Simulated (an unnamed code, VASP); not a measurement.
**Two plane-wave programs on Co**

INCAR

```
PREC     = Accurate       # precision mode
ENCUT    = 600            # plane-wave cutoff, eV
EDIFF    = 1E-6           # SCF threshold, eV
ISMEAR   = -1             # smearing method
SIGMA    = 0.1            # smearing width, eV
LREAL    = F              # projectors in reciprocal space
LASPH    = T              # aspherical terms in the spheres
NELM     = 100            # most SCF steps
ALGO     = Normal         # electronic algorithm
ISIF     = 3              # what is computed and relaxed
LWAVE    = F              # write WAVECAR
LCHARG   = F              # write CHGCAR
GGA      = CA             # functional
IBRION   = 2              # ionic algorithm
NSW      = 80             # ionic steps
EDIFFG   = -0.01          # ionic threshold
```

Contents of KPOINTS:

```
regular mesh
0
Gamma
  14 14 4
```

Contents of POSCAR:

```
Co
1.0
    2.5018845205      0.0000000000      0.0000000000
   -1.2509422603      2.1666955521      0.0000000000
    0.0000000000      0.0000000000      8.1711548441
Co
4
Direct
    0.0000000000      0.0000000000      0.0000000000
    0.0000000000      0.0000000000      0.5000000000
    0.3333333333      0.6666666667      0.2500000000
    0.6666666667      0.3333333333      0.7500000000
```

Input for the unnamed code:

```yaml
crystal:
  lattice:
    - [2.5018845205, 0.0, 0.0]
    - [-1.2509422603, 2.1666955521, 0.0]
    - [0.0, 0.0, 8.1711548441]
  atoms:
    - { symbol: Co, position: [0.0, 0.0, 0.0] }
    - { symbol: Co, position: [0.0, 0.0, 0.5] }
    - { symbol: Co, position: [0.3333333333, 0.6666666667, 0.25] }
    - { symbol: Co, position: [0.6666666667, 0.3333333333, 0.75] }
hamiltonian:
  xc: lda
  pseudopotentials:
    kind: paw
    paw:
      Co: "pseudopotentials/Co.paw"
basis:
  ecutwfc: 420
  fft_grid_basis: typed
kpoints:
  mp_grid: { grid: [14, 14, 4], shift: [0, 0, 0] }
magnetization:
  spin_polarized: false
scf:
  occupations: { method: fermi_dirac, width: 0.1 }
relax:
  max_steps: 60
  f_tol: 0.01
  cell: {}
```

Alike in both runs: task relaxation of cell and atoms; functional LDA; k mesh 14 × 14 × 4; occupations fermi-dirac, width 0.1 eV; no spin polarisation.

|  | VASP | unnamed code |
| --- | --- | --- |
| version | VASP 6.6.1 | unnamed code |
| potentials or method | VASP PAW LDA potentials, release 64 (Co), cutoff 600 eV | plane waves (420 eV) with PAW, scalar-relativistic |
| valence electrons in the cell | 36 | 68 |

|  | VASP | unnamed code | unnamed code less VASP |
| --- | --- | --- | --- |
| relaxed volume (Å³/atom) | 9.60 | 9.63 | +0.030 |
| relaxed cell length with the largest relative difference (Å) | 7.772 | 7.781 | +0.0092 |

LDA's correlation is that of Perdew and Zunger in VASP and of Perdew and Wang (1992) in the unnamed code. VASP's potentials hold 36 valence electrons a cell and the unnamed code's 68, so a difference there can come from the potentials and not from the codes.

Noted on VASP's run: too few bands were computed for a metal, which may touch its energy and stress.

Checking the settings:

The output of the VASP run above holds a warning:

```
Your highest band is occupied at some k-points! Unless you are
performing a calculation for an insulator or semiconductor, without
unoccupied bands, you have included TOO FEW BANDS!! Please increase
the parameter NBANDS in file INCAR to ensure that the highest band
is unoccupied at all k-points. It is always recommended to include
a few unoccupied bands to accelerate the convergence of
molecular-dynamics runs (even for insulators or semiconductors),
since the presence of unoccupied bands improves wavefunction
prediction and helps to suppress 'band-crossings'.
```

With 22 bands the highest one wasn't always empty. A run without an empty band can't tell whether further states should be occupied, and if they should, its results are off.

The run was repeated with this line in the INCAR, all else as before:

```
NBANDS = 31
```

The warning no longer appears.

|  | first run | second run |
| --- | --- | --- |
| relaxed volume per atom (Å³) | 9.60 | 9.60 |
| relaxed length of the third cell vector (Å) | 7.772 | 7.775 |

Here the values hardly move, which could only be known by checking.

Both runs used VASP 6.6.1, the later one in a build with local bug fixes.
